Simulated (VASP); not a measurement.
Here is a VASP 6.6.1 calculation.

File INCAR:

```
SYSTEM = HfN
PREC = Accurate ; ENCUT = 600
EDIFF = 1E-6 ; ISMEAR = -1
SIGMA = 1.0 ; LREAL = .FALSE.
LASPH = .TRUE. ; NELM = 120
ALGO = Normal ; ISIF = 2
LWAVE = .FALSE. ; LCHARG = .TRUE.
GGA = PE ; LELF = .TRUE.
LVHAR = .TRUE. ; NBANDS = 74
GGA_COMPAT = .FALSE.
```

The input KPOINTS:

```
regular mesh
0
G
  4 4 4
  0 0 0
```

File POSCAR:

```
HfN
1.0
    0.0000000000      4.6018099995      4.6018099995
    4.6018099995      0.0000000000      4.6018099995
    4.6018099995      4.6018099995      0.0000000000
Hf N
8 8
Direct
    0.0000000000      0.0000000000      0.0000000000
    0.0000000000      0.0000000000      0.5000000000
    0.0000000000      0.5000000000      0.0000000000
    0.0000000000      0.5000000000      0.5000000000
    0.5000000000      0.0000000000      0.0000000000
    0.5000000000      0.0000000000      0.5000000000
    0.5000000000      0.5000000000      0.0000000000
    0.5000000000      0.5000000000      0.5000000000
    0.2500000000      0.2500000000      0.2500000000
    0.2500000000      0.2500000000      0.7500000000
    0.2500000000      0.7500000000      0.2500000000
    0.2500000000      0.7500000000      0.7500000000
    0.7500000000      0.2500000000      0.2500000000
    0.7500000000      0.2500000000      0.7500000000
    0.7500000000      0.7500000000      0.2500000000
    0.7500000000      0.7500000000      0.7500000000
```

Potentials or basis: VASP PAW PBE potentials, release 64 (Hf_pv, N).

The run is started by

```sh
$ cat potpaw_PBE.64/Hf_pv/POTCAR potpaw_PBE.64/N/POTCAR > POTCAR
$ mpirun -np 1 vasp_std > vasp.out
```

What does it give for the pressure?

-3.8 GPa.

Predict the band gap on the k mesh.

zero (bands 60 and 61 overlap by 1.66 eV).

Caveat: the highest band isn't always empty, so the run may have too few bands; the cell stands under tension; so wide a smearing shifts energies and pressures; spin-orbit coupling is left out, which moves the levels of the heavy elements.

The PBE single point behind this (16 atoms in its input) took 30 min of wall time on one MPI rank of Intel Xeon 8259CL. The host was shared with other jobs.

A second look at the settings:

There is a warning in the output of the VASP run above:

```
Your highest band is occupied at some k-points! Unless you are
performing a calculation for an insulator or semiconductor, without
unoccupied bands, you have included TOO FEW BANDS!! Please increase
the parameter NBANDS in file INCAR to ensure that the highest band
is unoccupied at all k-points. It is always recommended to include
a few unoccupied bands to accelerate the convergence of
molecular-dynamics runs (even for insulators or semiconductors),
since the presence of unoccupied bands improves wavefunction
prediction and helps to suppress 'band-crossings'.
```

With 74 bands the highest one wasn't always empty. A run without an empty band can't tell whether further states should be occupied, and if they should, its results are off.

The run was repeated with this line in the INCAR, and nothing else changed:

```
NBANDS = 104
```

The warning no longer appears.

|  | first run | second run |
| --- | --- | --- |
| energy per atom, σ → 0 (eV) | -10.8626 | -10.8305 |
| pressure (GPa) | -3.80 | -2.19 |

With the change the energy per atom rises by 0.0321 eV and the pressure rises by 1.61 GPa. As far as this setting goes, the second run's values are the better ones. The other settings and the input cell are as before, and weren't tested.

Both runs used VASP 6.6.1, the later one in a build with local bug fixes that don't change this comparison. The second took 197 s on one core of an Intel Xeon 6975P-C, on a shared host.
